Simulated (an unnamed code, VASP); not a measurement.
**Cross-check of InTe between VASP and the unnamed code**

Aim: how closely do two programs agree when they are given the same cell, functional and k mesh? The cell is taken from a series of runs on this material, whose earlier steps may have relaxed, scaled, displaced or heated it; both programs get it as it stands.

Main program and level: unnamed code; plane waves, with VASP 6.6.1 beside it; PBE.

### Step 1. Starting point

The cell holds 4 atoms: 2 In and 2 Te. Cell: a = 4.471 Å, b = 4.405 Å, c = 34.500 Å, α = 90.0°, β = 90.0°, γ = 120.5°. Vacuum lies along c.

### Step 2. The unnamed code: zone-centre phonons, PBE

The unnamed code runs on its PAW soft_1 files.

Second derivatives magnify differences that forces hide, and they need a tight electronic threshold.

input.yaml reads:

```yaml
crystal:
  lattice:
    - [4.4709041289, 0.0, 0.0]
    - [-2.2354520644, 3.7959966211, 0.0]
    - [0.0, 0.0, 34.500008]
  atoms:
    - { symbol: In, position: [0.3321997551, 0.6643995101, 0.3597935318] }
    - { symbol: In, position: [0.3321997551, 0.6643995101, 0.2778874797] }
    - { symbol: Te, position: [0.6678002449, 0.3356004899, 0.3992026147] }
    - { symbol: Te, position: [0.6678002449, 0.3356004899, 0.2384783968] }
  periodic: [true, true, false]
kpoints:
  mp_grid: { grid: [9, 9, 1] }
hamiltonian:
  xc: pbe
  pseudopotentials: { kind: paw, paw: { folder: soft_1 } }
scf:
  occupations: { method: fixed }
output:
  eigenvalues: true
phonons:
  method: dfpt
```

The run is started by

```
$ dft run input.yaml --threads 4 --pin off --max-ram 16384MiB --backend cpu --events-out ev --progress --plain --runs-dir out
```

Numbers of over 12 decimals in the logs are rounded to 6 here.

The program printed:

```text
Warning: crystal.symmetry: narrowed to the stabiliser of the run's FFT grids — unitary ops 4 → 2. A phonons.method: dfpt run fills in the rows of the dynamical matrix that it does not solve by its symmetry operations, which is exact only for operations that map its FFT grids onto themselves: filled in by any other, the frequencies could depend on the order in which like atoms are typed, or, by more than the grids' own error, on where the crystal sits among the grids' points. Excluded: 2 operations. The run can therefore solve more perturbations, solve them on more k-points, or both, and cost more. [rest of the remark cut]
Engine: dft, x86_64-unknown-linux-gnu
Pseudopotentials: kind: paw
Pseudopotential: In, paw, valence charge 13, recommended cutoff 420 eV (normal), soft_1/In.paw
Pseudopotential: Te, paw, valence charge 16, recommended cutoff 420 eV (normal), soft_1/Te.paw
Functional definition: PBE
  parameter kappa = 0.804
  parameter beta = 0.066725
  exchange = pbe_x(kappa = kappa, mu = beta*pi^2/3)
  correlation = pbe_c(beta = beta)
Crystal: 4 atoms, lattice volume = 585.518 Å³
Basis set: ecut = 420 eV, 11497 PW (Γ), exchange–correlation on 60×60×480 points (8 copies of the dense FFT grid, shifted against one another)
Bands: 35, of which v1, the nominal top of the filled ones, is band 29 counted from 1 (28 counted from 0)
Symmetry: 4 space group operations
k-points: 25 of 81 (irreducible under 2 space group operations, time reversal used)
Non-local potential: In, projectors of the file, l = 0: 2, l = 1: 2, l = 2: 2, l = 3: 1
Non-local potential: Te, projectors of the file, l = 0: 2, l = 1: 2, l = 2: 2, l = 3: 1
PAW form: soft (Blöchl's): semilocal exchange-correlation on the pseudo side does not see the compensation charge
PAW one-centre angular grid: In, 590 points (default); XC on 64 Gauss nodes
PAW one-centre angular grid: Te, 590 points (default); XC on 64 Gauss nodes
Initial density: superposition of atomic densities (neutral atoms: chi_scale 0, normalization atom)
Initial wavefunctions: pseudopotential atomic-orbital guess
Functional: x = pbe(κ = 0.804, μ = 0.219515), c = pbe(β = 0.066725)
iter 1 solved again at ethr=1.62e-3 eV; its pass at ethr=3.10e-3 eV (dr2=9.42e-1 eV) is discarded
SCF iter   1: F=—  HF=-25157.466816 eV  |F-HF|=—  |Δ(HF+E_count)|=         —  Δρ=1.01e-2  dr2=9.44e-1  ethr=1.62e-3  ⟨swp⟩=1.2  Hψ=4721  notcnv=0  defer=97
preconditioner: auto → Resta (q_TF=auto, 1.856 Å⁻¹)  ε∞=1.5  [insulator: Δε(μ)=1.225 eV  Ē_g=12.798 eV  n_scr=74 (ndim 8)  ℏωp=9.5 eV  f_vac=0.720  ε∞_Penn≈1.5  vacuum switching on, ρ_ref=1.2e-2 e/Å³]
SCF iter   2: F=—  HF=-25157.315562 eV  |F-HF|=—  |Δ(HF+E_count)|=   1.51e-1  Δρ=5.58e-3  dr2=2.92e-1  ethr=1.62e-3  ⟨swp⟩=3.8  Hψ=1515  notcnv=0  defer=100
SCF iter   3: F=—  HF=-25157.316126 eV  |F-HF|=—  |Δ(HF+E_count)|=   5.64e-4  Δρ=3.01e-3  dr2=1.95e-1  ethr=5.03e-4  ⟨swp⟩=4.1  Hψ=1819  notcnv=0  defer=100
SCF iter   4: F=—  HF=-25157.288014 eV  |F-HF|=—  |Δ(HF+E_count)|=   2.81e-2  Δρ=8.98e-4  dr2=4.00e-3  ethr=3.36e-4  ⟨swp⟩=3.0  Hψ=1076  notcnv=0  defer=100
SCF iter   5: F=—  HF=-25157.290378 eV  |F-HF|=—  |Δ(HF+E_count)|=   2.36e-3  Δρ=3.39e-4  dr2=7.86e-4  ethr=6.90e-6  ⟨swp⟩=3.4  Hψ=1959  notcnv=0  defer=100
SCF iter   6: F=—  HF=-25157.290309 eV  |F-HF|=—  |Δ(HF+E_count)|=   6.94e-5  Δρ=1.48e-4  dr2=8.57e-5  ethr=1.36e-6  ⟨swp⟩=2.4  Hψ=1429  notcnv=0  defer=100
SCF iter   7: F=—  HF=-25157.290374 eV  |F-HF|=—  |Δ(HF+E_count)|=   6.48e-5  Δρ=4.14e-5  dr2=1.87e-5  ethr=1.48e-7  ⟨swp⟩=3.0  Hψ=1755  notcnv=0  defer=100
SCF iter   8: F=—  HF=-25157.290372 eV  |F-HF|=—  |Δ(HF+E_count)|=   2.37e-6  Δρ=1.32e-5  dr2=1.86e-6  ethr=3.22e-8  ⟨swp⟩=3.1  Hψ=1892  notcnv=0  defer=100
SCF iter   9: F=—  HF=-25157.290469 eV  |F-HF|=—  |Δ(HF+E_count)|=   9.78e-5  Δρ=2.58e-6  dr2=4.13e-8  ethr=3.21e-9  ⟨swp⟩=2.7  Hψ=1482  notcnv=0  defer=99
SCF iter  10: F=—  HF=-25157.290469 eV  |F-HF|=—  |Δ(HF+E_count)|=   7.46e-9  Δρ=9.18e-7  dr2=5.80e-9  ethr=7.12e-11  ⟨swp⟩=3.2  Hψ=2082  notcnv=0  defer=99
SCF iter  11: F=—  HF=-25157.290469 eV  |F-HF|=—  |Δ(HF+E_count)|=  4.77e-10  Δρ=1.68e-7  dr2=1.30e-10  ethr=1.00e-11  ⟨swp⟩=3.6  Hψ=1970  notcnv=0  defer=99
SCF iter  12: F=-25157.290469 eV  HF=-25157.290469 eV  |F-HF|=8.37e-11  |Δ(HF+E_count)|=  9.82e-11  Δρ=4.09e-8  dr2=2.63e-11  ethr=1.00e-12  ⟨swp⟩=28.1  Hψ=8629  notcnv=0
SCF 1 converged in 12 iterations: F = -25157.290469 eV  dr2 = 2.63e-11
  greatest PAW one-centre occupation: 0.998 electrons in one spin orbital (limit 2), on the Te atom at site 2 (counted from 0), in its partial waves of l = 2
DFPT response loops at Γ: preconditioner auto → none (the input reference at scf.mixing.eps_inf says where Resta's filter doesn't serve); β = 0.50; Broyden in place of MSR1
SCF converged after 12 iterations
Free energy (F): -25157.290469 eV
Harris-Foulkes:  -25157.290469 eV  (|F-HF|=8.37e-11)
Internal energy: -25157.290469 eV  (E = F + TS)
E sigma→0 (E₀):  -25157.290469 eV
Fermi energy:    -5.372745 eV
--- Per-component energies (eV) ---
  E_band       = -1386.409287
  E_kinetic    = 777.630552
  E_local      = -113169.554115  (includes V_loc(G=0)·N_el)
  E_nonlocal   = 786.087013
  E_hartree    = 55973.233864
  E_xc         = -528.481000
  E_vxc        = -379.317091  (∫ρ·V_xc dr)
  E_paw        = -17761.710056  (= ΣΔE_a)
  E_vpaw       = -1347.723507  (= ΣTr[D̂ρ^β])
  E_aug_tail   = 0.000495  (compensation charges beyond the density's cutoff)
  E_ewald      = 48765.502780
  E_smearing   = -0.000000  (= −TS)
  E_closure    = -0.000000  (closes the sum)
  Σ components = -25157.290469   (vs F -25157.290469, Δ=0.00e0)
--- Band table (eV; the first three rows and the last of 25) ---
  k-point 0: bands = [... 25 lower, -5.8710, -5.8632, -5.7618, -5.4338, -4.2060, -3.3177, -1.7979 (-1.7979°), -1.7123 (-1.7123°), ... 2 higher]
  k-point 1: bands = [... 25 lower, -6.3625, -6.1360, -6.0018, -5.3727, -3.6690, -2.8712, -1.9793, -1.6278 (-1.6278°), ... 2 higher]
  k-point 2: bands = [... 25 lower, -6.9123, -6.4797, -6.3095, -5.4949, -3.3781, -3.1070, -1.4850, -1.3445 (-1.3444°), ... 2 higher]
  k-point 24: bands = [... 25 lower, -7.5558, -7.2917, -6.7458, -5.9997, -3.0583, -2.5851, -1.8645, -0.9020, ... 2 higher]
  ° read free of the cell's end (the report's vacuum.weakly_bound_levels)
--- Phonons (Γ-DFPT): 12 representative perturbations + reference, on 25 of 81 k-points (Σ response iterations 48) ---
  ASR residual: 4.451e-5 → 0.000e0 eV/Å²; symmetrization residual: 4.212e-5 eV/Å²
  The last average, over the group as it would stand without the narrowing to the FFT grids, took up to 1.785e-5 eV/Å² of the zone centre's force constants
  ASR residual per site (eV/Å²): 4.45e-5 4.20e-5 2.74e-5 1.38e-5
  Γ frequencies (cm⁻¹): 0.00 0.00 0.00 30.95 31.41 78.38 127.71 129.12 132.45 133.49 149.29 191.18
  non-analytic LO–TO correction: not included (Born effective charges unavailable; polar crystals: no LO–TO splitting at Γ)
```

The job ended after 2.1 min (4 threads of Intel Xeon Platinum 8488C (Sapphire Rapids), shared host; peak memory 2.3 GiB).

Reading the cycles: dr2 is the Hartree energy of the density residual (eV), the measure of convergence; HF is the Harris–Foulkes estimate of the energy, which meets the free energy F at convergence.

### Step 3. VASP: zone-centre phonons, PBE

The same cell, functional and mesh now go to VASP, with its own data sets.

Lines of VASP's logs that name or quote its potential files are left out.

INCAR reads:

```
SYSTEM = InTe
PREC = Accurate
ENCUT = 500
EDIFF = 1E-08
NELM = 120
ISMEAR = 0
SIGMA = 0.01
LREAL = .FALSE.
ALGO = Normal
GGA = PE
NBANDS = 25
LORBIT = 11
LWAVE = .FALSE.
LCHARG = .FALSE.
ISIF = 2
LDIPOL = .TRUE.
IDIPOL = 3
DIPOL = 0.5 0.5 0.319
LVHAR = .TRUE.
IBRION = 8
LASPH = .TRUE.
GGA_COMPAT = .FALSE.
EFERMI = MIDGAP
NELMDL = -8
KPAR = 2
```

POSCAR reads:

```
InTe
1.0
    4.4709041289      0.0000000000      0.0000000000
   -2.2354520644      3.7959966211      0.0000000000
    0.0000000000      0.0000000000     34.5000080000
In Te
2 2
Direct
    0.3321997551      0.6643995101      0.3597935318
    0.3321997551      0.6643995101      0.2778874797
    0.6678002449      0.3356004899      0.3992026147
    0.6678002449      0.3356004899      0.2384783968
```

KPOINTS reads:

```
Automatic mesh
0
Gamma
9 9 1
0 0 0
```

PAW data sets: In_d and Te (PBE family, release 64).

The run is started by

```
$ mpirun -np 2 vasp_std
```

The program printed:

```text
[banner, memory and clock lines left out]
running    2 mpi-ranks, on    1 nodes
 distrk:  each k-point on    1 cores,    2 groups
 distr:  one band on    1 cores,    1 groups

 POSCAR found type information on POSCAR InTe
 POSCAR found :  2 types and       4 ions
 LDA part: xc-table for (Slater+PW92), standard interpolation
 POSCAR, INCAR and KPOINTS ok, starting setup
 FFT: planning ... GRIDC
 FFT: planning ... GRID_SOFT
 FFT: planning ... GRID
 WAVECAR not read
 entering main loop
       N       E                     dE             d eps       ncg     rms          rms(c)
DAV:   1     0.267816891376E+03    0.26782E+03   -0.13811E+04  1482   0.107E+03
DAV:   2     0.117458368930E+02   -0.25607E+03   -0.25274E+03  1495   0.268E+02
DAV:   3    -0.120490931405E+02   -0.23795E+02   -0.23703E+02  1598   0.105E+02
DAV:   4    -0.129299684047E+02   -0.88088E+00   -0.88028E+00  1676   0.245E+01
DAV:   5    -0.129551370610E+02   -0.25169E-01   -0.25168E-01  1929   0.366E+00
DAV:   6    -0.129558992476E+02   -0.76219E-03   -0.76218E-03  1915   0.530E-01
DAV:   7    -0.129559269024E+02   -0.27655E-04   -0.27655E-04  1961   0.943E-02
DAV:   8    -0.129559280827E+02   -0.11803E-05   -0.11799E-05  1882   0.177E-02    0.684E+00
DAV:   9    -0.127691400544E+02    0.18679E+00   -0.41015E-01  1624   0.760E+00    0.446E+00
DAV:  10    -0.127600861851E+02    0.90539E-02   -0.30683E-01  1792   0.384E+00    0.956E-01
DAV:  11    -0.127542632719E+02    0.58229E-02   -0.28375E-02  1599   0.181E+00    0.708E-01
DAV:  12    -0.127546619899E+02   -0.39872E-03   -0.42206E-03  1671   0.375E-01    0.227E-01
DAV:  13    -0.127549673304E+02   -0.30534E-03   -0.41855E-04  1634   0.126E-01    0.563E-02
DAV:  14    -0.127551065537E+02   -0.13922E-03   -0.15647E-04  1404   0.609E-02    0.275E-02
[...]
DAV:  23    -0.127553798456E+02   -0.20338E-05   -0.24182E-08  1164   0.453E-04    0.392E-04
DAV:  24    -0.127553803718E+02   -0.52620E-06   -0.15923E-08  1137   0.406E-04    0.215E-04
DAV:  25    -0.127553808919E+02   -0.52014E-06   -0.15107E-09  1002   0.198E-04    0.513E-05
DAV:  26    -0.127553812423E+02   -0.35043E-06    0.94046E-11   976   0.145E-04    0.183E-04
DAV:  27    -0.127553813917E+02   -0.14934E-06    0.23758E-09  1051   0.107E-04    0.268E-05
DAV:  28    -0.127553814351E+02   -0.43361E-07    0.37168E-09  1072   0.597E-05    0.775E-05
DAV:  29    -0.127553814506E+02   -0.15565E-07    0.40005E-09   981   0.469E-05    0.687E-06
DAV:  30    -0.127553814547E+02   -0.40668E-08    0.40522E-09   882   0.259E-05
   1 F= -.12755381E+02 E0= -.12755381E+02  d E =0.000000E+00
 Linear response reoptimize wavefunctions to high precision
DAV:   1    -0.127553814567E+02   -0.20377E-08    0.40558E-09   905   0.186E-05
DAV:   2    -0.127553814567E+02   -0.14552E-10    0.40655E-09   738   0.106E-05
DAV:   3    -0.127553814568E+02   -0.43656E-10    0.40666E-09   689   0.782E-06
 Linear response DOF=           6
 Linear response progress:
  Degree of freedom:   1/  6
       N       E                     dE             d eps       ncg     rms          rms(c)
RMM:   1    -0.232606761058E+00   -0.23261E+00   -0.13602E-01  2961   0.408E+00
RMM:   2    -0.234957838586E+00   -0.23511E-02   -0.14950E-02  3393   0.876E-01    0.940E-02
RMM:   3    -0.234971315779E+00   -0.13477E-04   -0.17621E-03  3710   0.282E-01    0.429E-02
[... 9 lines left out ...]
RMM:  13    -0.234772693258E+00   -0.72795E-07    0.48544E-08  4004   0.130E-04    0.765E-05
RMM:  14    -0.234772677577E+00    0.15681E-07    0.80336E-08  4254   0.918E-05    0.616E-05
RMM:  15    -0.234772683136E+00   -0.55591E-08    0.30353E-09  3539   0.702E-05    0.651E-05
 first order change of Fermi-energy  -0.43379E-06
 force on displaced ion       1 direction 1 :  -3.808  -0.013  -0.001
 Linear response progress:
  Degree of freedom:   2/  6
       N       E                     dE             d eps       ncg     rms          rms(c)
RMM:   1    -0.232361069394E+00   -0.23236E+00   -0.13383E-01  1807   0.410E+00
RMM:   2    -0.234768846813E+00   -0.24078E-02   -0.14820E-02  2055   0.873E-01    0.934E-02
RMM:   3    -0.234786756845E+00   -0.17910E-04   -0.18205E-03  2271   0.286E-01    0.420E-02
RMM:   4    -0.234645695973E+00    0.14106E-03   -0.16664E-04  2352   0.981E-02    0.272E-02
RMM:   5    -0.234609751492E+00    0.35944E-04   -0.30839E-05  2301   0.360E-02    0.569E-03
RMM:   6    -0.234592966292E+00    0.16785E-04   -0.73181E-06  2395   0.144E-02    0.172E-03
RMM:   7    -0.234590831017E+00    0.21353E-05   -0.21884E-06  2434   0.523E-03    0.913E-04
[...]
RMM:  17    -0.234588691721E+00    0.20299E-07   -0.21067E-09  2562   0.522E-05    0.540E-05
RMM:  18    -0.234588683889E+00    0.78319E-08    0.59469E-10  2363   0.476E-05    0.430E-05
 first order change of Fermi-energy  -0.80327E-02
 force on displaced ion       1 direction 2 :  -0.000  -3.847  -0.081
 Linear response progress:
  Degree of freedom:   3/  6
       N       E                     dE             d eps       ncg     rms          rms(c)
RMM:   1    -0.350958141082E+00   -0.35096E+00    0.22955E-01  1881   0.101E+01
RMM:   2    -0.244744319761E+00    0.10621E+00   -0.33489E-02  2056   0.535E+00    0.614E-01
RMM:   3    -0.245978080071E+00   -0.12338E-02   -0.67927E-02  2333   0.186E+00    0.195E-01
RMM:   4    -0.245083628946E+00    0.89445E-03   -0.39970E-03  2287   0.497E-01    0.150E-01
RMM:   5    -0.245035437838E+00    0.48191E-04   -0.57815E-04  2362   0.159E-01    0.138E-01
RMM:   6    -0.244927992828E+00    0.10745E-03   -0.16241E-04  2355   0.722E-02    0.789E-02
RMM:   7    -0.244822398403E+00    0.10559E-03   -0.17870E-04  2121   0.721E-02    0.181E-02
RMM:   8    -0.244809927920E+00    0.12470E-04   -0.31093E-05  2454   0.299E-02    0.149E-02
RMM:   9    -0.244814198475E+00   -0.42706E-05   -0.30350E-06  2462   0.108E-02    0.186E-02
RMM:  10    -0.244792644381E+00    0.21554E-04   -0.82050E-06  2018   0.137E-02    0.170E-02
 first order change of Fermi-energy   0.38442E+00
 force on displaced ion       1 direction 3 :  -0.000  -0.082  -5.305
 Linear response progress:
  Degree of freedom:   4/  6
       N       E                     dE             d eps       ncg     rms          rms(c)
RMM:   1    -0.476786975262E-01   -0.47679E-01    0.58994E-02  3937   0.101E+00
RMM:   2    -0.458883013554E-01    0.17904E-02    0.68157E-04  3394   0.400E-01    0.934E-02
RMM:   3    -0.464883722372E-01   -0.60007E-03   -0.12108E-03  3894   0.146E-01    0.431E-02
RMM:   4    -0.465955775072E-01   -0.10721E-03   -0.10467E-04  3801   0.560E-02    0.272E-02
RMM:   5    -0.466582606786E-01   -0.62683E-04   -0.13666E-05  3794   0.225E-02    0.669E-03
RMM:   6    -0.466583999107E-01   -0.13923E-06   -0.56600E-07  3839   0.748E-03    0.337E-03
RMM:   7    -0.466545756032E-01    0.38243E-05   -0.56637E-07  3653   0.331E-03    0.568E-04
RMM:   8    -0.466564985398E-01   -0.19229E-05    0.12896E-07  3939   0.112E-03    0.612E-04
RMM:   9    -0.466567590661E-01   -0.26053E-06    0.33484E-08  4142   0.413E-04    0.544E-04
RMM:  10    -0.466566759791E-01    0.83087E-07    0.33337E-07  3481   0.263E-04    0.876E-05
RMM:  11    -0.466567951116E-01   -0.11913E-06   -0.38378E-08  4100   0.109E-04    0.572E-05
RMM:  12    -0.466567935530E-01    0.15586E-08   -0.89694E-08  4049   0.540E-05    0.285E-05
 first order change of Fermi-energy  -0.10657E-03
 force on displaced ion       3 direction 1 :  -3.957  -0.001   0.001
 Linear response progress:
  Degree of freedom:   5/  6
       N       E                     dE             d eps       ncg     rms          rms(c)
RMM:   1    -0.474872175155E-01   -0.47487E-01    0.57359E-02  2379   0.101E+00
RMM:   2    -0.456713262851E-01    0.18159E-02    0.63025E-04  2073   0.402E-01    0.929E-02
RMM:   3    -0.462650228903E-01   -0.59370E-03   -0.12031E-03  2363   0.147E-01    0.421E-02
RMM:   4    -0.463699262757E-01   -0.10490E-03   -0.10402E-04  2359   0.558E-02    0.266E-02
RMM:   5    -0.464302614374E-01   -0.60335E-04   -0.13158E-05  2306   0.220E-02    0.732E-03
RMM:   6    -0.464336295327E-01   -0.33681E-05   -0.19093E-06  2311   0.731E-03    0.325E-03
RMM:   7    -0.464297291982E-01    0.39003E-05   -0.31635E-07  2222   0.319E-03    0.481E-04
RMM:   8    -0.464314086969E-01   -0.16795E-05   -0.58712E-08  2463   0.106E-03    0.560E-04
RMM:   9    -0.464315157887E-01   -0.10709E-06    0.22618E-07  2618   0.377E-04    0.569E-04
RMM:  10    -0.464314962336E-01    0.19555E-07   -0.16941E-09  2357   0.160E-04    0.452E-04
RMM:  11    -0.464319146971E-01   -0.41846E-06    0.91795E-08  1959   0.168E-04    0.243E-04
RMM:  12    -0.464319059249E-01    0.87722E-08    0.56980E-08  2463   0.761E-05    0.160E-04
 first order change of Fermi-energy   0.80269E-02
 force on displaced ion       3 direction 2 :  -0.000  -4.011  -0.082
 Linear response progress:
  Degree of freedom:   6/  6
       N       E                     dE             d eps       ncg     rms          rms(c)
RMM:   1    -0.117457507643E+00   -0.11746E+00   -0.77910E-02  2692   0.470E+00
RMM:   2    -0.773311918115E-01    0.40126E-01   -0.15053E-01  2066   0.267E+00    0.240E-01
RMM:   3    -0.655130705538E-01    0.11818E-01   -0.79871E-03  2031   0.985E-01    0.809E-02
[... 3 lines left out ...]
RMM:   7    -0.654140126080E-01   -0.29196E-04   -0.28452E-05  2336   0.168E-02    0.134E-02
RMM:   8    -0.654563498540E-01   -0.42337E-04   -0.18901E-05  2320   0.269E-02    0.104E-02
RMM:   9    -0.654608421263E-01   -0.44923E-05   -0.37175E-06  2398   0.610E-03    0.697E-03
RMM:  10    -0.654969629344E-01   -0.36121E-04   -0.53649E-06  2154   0.526E-03    0.120E-02
RMM:  11    -0.655066476229E-01   -0.96847E-05   -0.22256E-06  2351   0.259E-03    0.252E-03
RMM:  12    -0.655089070676E-01   -0.22594E-05    0.26919E-07  2371   0.122E-03    0.185E-03
RMM:  13    -0.655267038054E-01   -0.17797E-04    0.29670E-07  2330   0.240E-03    0.338E-03
RMM:  14    -0.655367261016E-01   -0.10022E-04   -0.38799E-07  2305   0.109E-03    0.765E-04
[...]
RMM:  23    -0.655400971175E-01    0.13531E-06   -0.92149E-08  2427   0.426E-05    0.202E-05
RMM:  24    -0.655400205807E-01    0.76537E-07   -0.11664E-07  2472   0.354E-05    0.212E-05
RMM:  25    -0.655399643925E-01    0.56188E-07   -0.11260E-07  2423   0.302E-05    0.633E-06
RMM:  26    -0.655399487156E-01    0.15677E-07   -0.11067E-07  2229   0.245E-05    0.503E-06
RMM:  27    -0.655399438484E-01    0.48671E-08   -0.10636E-07  2229   0.247E-05    0.250E-06
RMM:  28    -0.655399418204E-01    0.20280E-08   -0.10322E-07  2009   0.227E-05    0.647E-07
RMM:  29    -0.655399435559E-01   -0.17355E-08   -0.10627E-07  1771   0.222E-05    0.661E-07
RMM:  30    -0.655399454642E-01   -0.19083E-08   -0.96604E-08  1656   0.221E-05    0.592E-07
 first order change of Fermi-energy  -0.16582E+00
 force on displaced ion       3 direction 3 :  -0.000  -0.094  -6.680
 Linear response finished
```

### Going back: the dipole correction in a response run

The input of VASP's phonon run in step 3 combines linear response (IBRION = 8) with the dipole correction (LDIPOL). VASP doesn't warn of that, but in this version the combination can spoil the modes that move atoms along the normal. The modes show it: a free slab can be moved in any direction at no cost, so three of them must be zero, yet only two lie within 10 cm⁻¹ of zero.

The rerun leaves the dipole correction out. Changes to INCAR:

```diff
-LDIPOL = .TRUE.
-IDIPOL = 3
-DIPOL = 0.5 0.5 0.319
-LVHAR = .TRUE.
-KPAR = 2
+KPAR = 8
```

KPAR shares the k points among the ranks. Before and after:

| run | LDIPOL |
| --- | --- |
| first run | on |
| rerun | off |
| finite displacements | on |

The modes in cm⁻¹, with imaginary ones negative and each column sorted, so that a row need not be the same vibration throughout:

| no. | first run | rerun | finite displacements | unnamed code, unchanged |
| --- | --- | --- | --- | --- |
| 1 | -89.6 | -0.3 | -0.1 | 0.0 |
| 2 | -0.2 | -0.1 | -0.1 | 0.0 |
| 3 | 0.0 | 0.0 | 0.0 | 0.0 |
| 4 | 29.6 | 29.8 | 30.3 | 30.9 |
| 5 | 31.3 | 31.3 | 31.4 | 31.4 |
| 6 | 77.9 | 78.5 | 78.4 | 78.4 |
| 7 | 127.8 | 127.8 | 127.9 | 127.7 |
| 8 | 128.9 | 129.0 | 129.1 | 129.1 |
| 9 | 132.6 | 132.6 | 132.6 | 132.4 |
| 10 | 133.4 | 133.4 | 133.5 | 133.5 |
| 11 | 140.1 | 149.4 | 149.5 | 149.3 |
| 12 | 189.7 | 191.4 | 191.4 | 191.2 |

Finite displacements (IBRION = 6) are an independent check, and do work with the dipole correction. Row by row, the rerun and that check differ by at most 0.5 cm⁻¹. The first run was on 2 MPI ranks of Intel Xeon Platinum 8375C at 2.90GHz (Ice Lake), shared host. The new runs used another build of VASP 6.6.1, on 8 MPI ranks of AMD EPYC (Zen 5) in a virtual machine, shared host.

Row by row, the first run and the rerun differ most at no. 1 (-89.6 against -0.3 cm⁻¹) and no. 11 (140.1 against 149.4 cm⁻¹). Row by row, the rerun and the unnamed code differ by at most 1.2 cm⁻¹. These values supersede the first ones. Other numbers and conclusions above still rest on the first settings, and may be off too.

(Part 1 of 2 ends here.)

[Lines on the potential files, build, host, timing and source positions are cut from VASP's logs without a mark.]

[Logs are printed without paths, hosts, clocks, repeated set-up lines and the standing remarks that a program may print on its own settings, such as how far it seeks lower states.]

[Hosts, paths, dates, database ids (printed as entryN), source tags and the programs' standing remarks are cut or masked in the printed files.]

[VASP runs that did not converge can be left out without a line of their own.]
